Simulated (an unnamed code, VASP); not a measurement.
## Two plane-wave programs on Cr

```
Cr
1.0
     2.48834   -1.64460    0.00000
     2.48834    1.64460    0.00000
     0.00000    0.00000    6.70874
Cr
4
Direct
  0.85000 0.15000 0.11700
  0.65000 0.35000 0.61700
  0.15000 0.85000 0.88300
  0.35000 0.65000 0.38300
```

Alike in both runs: task relaxation of cell and atoms; functional PBE; k mesh 6 × 6 × 4; occupations gaussian, width 0.1 eV; no spin polarisation.

|  | VASP | unnamed code |
| --- | --- | --- |
| version | VASP 6.6.1 | unnamed code |
| potentials or method | VASP PAW PBE potentials, release 64 (Cr_pv), cutoff 600 eV | scalar-relativistic, plane waves, PAW |
| valence electrons in the cell | 48 | 56 |

VASP gave:

* gap on the k mesh at the Fermi level, each at its own relaxed structure (eV): none
* relaxed volume (Å³/atom): 11.49
* relaxed cell length with the largest relative difference (Å): 8.077

**Question.** Estimate the unnamed code's values.

**Answer.** gap on the k mesh at the Fermi level, each at its own relaxed structure (eV): none; relaxed volume (Å³/atom): 11.52; relaxed cell length with the largest relative difference (Å): 8.095.

A gap of «none» marks a metal or a gap that the smearing closes. VASP's potentials hold 48 valence electrons a cell and the unnamed code's 56, so a difference there can come from the potentials and not from the codes.

The k mesh is coarse, so the values compare programs but aren't converged. Noted on VASP's run: the volume moved by over 15 %; too few bands were computed for a metal, which may touch its energy and stress.

A second look at the settings:

The output of the VASP run above holds a warning:

```
Your highest band is occupied at some k-points! Unless you are
performing a calculation for an insulator or semiconductor, without
unoccupied bands, you have included TOO FEW BANDS!! Please increase
the parameter NBANDS in file INCAR to ensure that the highest band
is unoccupied at all k-points. It is always recommended to include
a few unoccupied bands to accelerate the convergence of
molecular-dynamics runs (even for insulators or semiconductors),
since the presence of unoccupied bands improves wavefunction
prediction and helps to suppress 'band-crossings'.
```

With 28 bands the highest one wasn't always empty. A run without an empty band can't tell whether further states should be occupied, and if they should, its results are off.

So the calculation was run again with this line in the INCAR, all else as before:

```
NBANDS = 40
```

The warning no longer appears.

|  | first run | second run |
| --- | --- | --- |
| relaxed volume per atom (Å³) | 11.49 | 11.49 |
| relaxed length of the third cell vector (Å) | 8.077 | 8.080 |

Here the values hardly move, which could only be known by checking.

Both runs used VASP 6.6.1, the later one in a build with local bug fixes.
